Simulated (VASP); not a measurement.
The system is HfGe.

```
Hf Ge
1.0
     1.79882   -5.02080   -0.01661
     1.97791    5.08752    0.07429
     0.11962    0.07023    7.74649
Hf Ge
4 4
Direct
  0.85488 0.12810 0.37252
  0.86003 0.12441 0.87295
  0.14917 0.87272 0.11881
  0.12658 0.84883 0.63620
  0.57229 0.40762 0.38628
  0.59041 0.41443 0.87282
  0.42417 0.59250 0.13167
  0.40819 0.59891 0.63705
```

The cell was built by a generator and needn't be a form met in nature.

| Quantity | Value |
| --- | --- |
| Program | VASP 6.6.1 |
| Task | relaxation of cell and atoms |
| Functional | PBE |
| Potentials or basis | VASP PAW PBE potentials, release 64 (Hf_pv, Ge_d) |
| Cutoff | 520 eV |
| k mesh | 6 × 6 × 3 |
| Occupations | gaussian, width 0.15 eV |
| Spin | no spin polarisation |

At the start: pressure 1.4 GPa; volume 18.47 Å³/atom.

Task: Where does the relaxation end?

Result: Over 21 steps the energy falls by 55.7 meV/atom and the volume is 18.49 Å³/atom (+0.1 %); space group Cmcm (No. 63, to 0.05 Å).

The path:
```tsv
step	energy change (eV)	largest force (eV/Å)	pressure (GPa)	volume (Å³)
1	0.0000	1.3418	1.45	147.77
2	-0.3324	0.4809	-2.49	151.25
3	-0.3335	0.5179	-2.66	151.04
4	-0.3939	0.3275	2.48	145.33
5	-0.4037	0.3377	0.88	146.89
6	-0.4383	0.1397	0.61	147.53
7	-0.4382	0.1299	0.29	147.56
8	-0.4416	0.0863	-0.54	148.32
9	-0.4416	0.0925	-0.27	148.25
10	-0.4416	0.0891	-0.49	148.29
11	-0.4432	0.0827	0.15	147.61
12	-0.4434	0.0764	-0.12	147.78
13	-0.4434	0.0739	0.01	147.74
14	-0.4434	0.0768	0.06	147.75
15	-0.4434	0.0749	0.00	147.77
16	-0.4442	0.0498	0.13	147.61
17	-0.4444	0.0444	0.16	147.50
18	-0.4450	0.0402	0.06	147.81
19	-0.4447	0.0363	-0.18	148.14
20	-0.4449	0.0419	-0.16	148.00
21	-0.4453	0.0217	-0.09	147.93
```

Final structure:
```
Hf Ge
1.0
     1.88100   -5.02737   -0.00094
     1.88142    5.02651    0.00066
     0.00034    0.00087    7.82120
Hf Ge
4 4
Direct
  0.85647 0.14002 0.37843
  0.85671 0.13965 0.87877
  0.14035 0.85675 0.12876
  0.13959 0.85758 0.62844
  0.58843 0.40840 0.37867
  0.58865 0.40765 0.87852
  0.40797 0.58810 0.12833
  0.40757 0.58936 0.62839
```

The PBE cell relaxation behind this (8 atoms in its input) needed 16 min of wall time on 4 MPI ranks of Intel Xeon Platinum 8488C (Sapphire Rapids). The command was `mpirun -np 4 vasp_std > vasp.out`. The host was shared with other jobs, which can slow a run.

Refining the calculation:

There is a warning in the output of the VASP run above:

```
You have a (more or less) 'small supercell' and for smaller cells
it is recommended to use the reciprocal-space projection scheme!
The real-space optimization is not efficient for small cells and it
is also less accurate ...
Therefore, set LREAL=.FALSE. in the INCAR file.
```

LREAL = Auto evaluates the projectors on a real-space grid. That approximation is meant to save time in large cells, and LREAL = .FALSE. avoids its error.

The run was repeated with this line in the INCAR, all else as before:

```
LREAL = .FALSE.
```

The warning no longer appears.

|  | first run | second run |
| --- | --- | --- |
| relaxed volume per atom (Å³) | 18.49 | 18.44 |
| relaxed length of the third cell vector (Å) | 7.821 | 7.811 |

Here the values hardly move, which could only be known by checking.

Both runs used VASP 6.6.1, the later one in a build with local bug fixes. The second took 89 min on one core of an Intel Xeon Platinum 8375C, on a shared host.
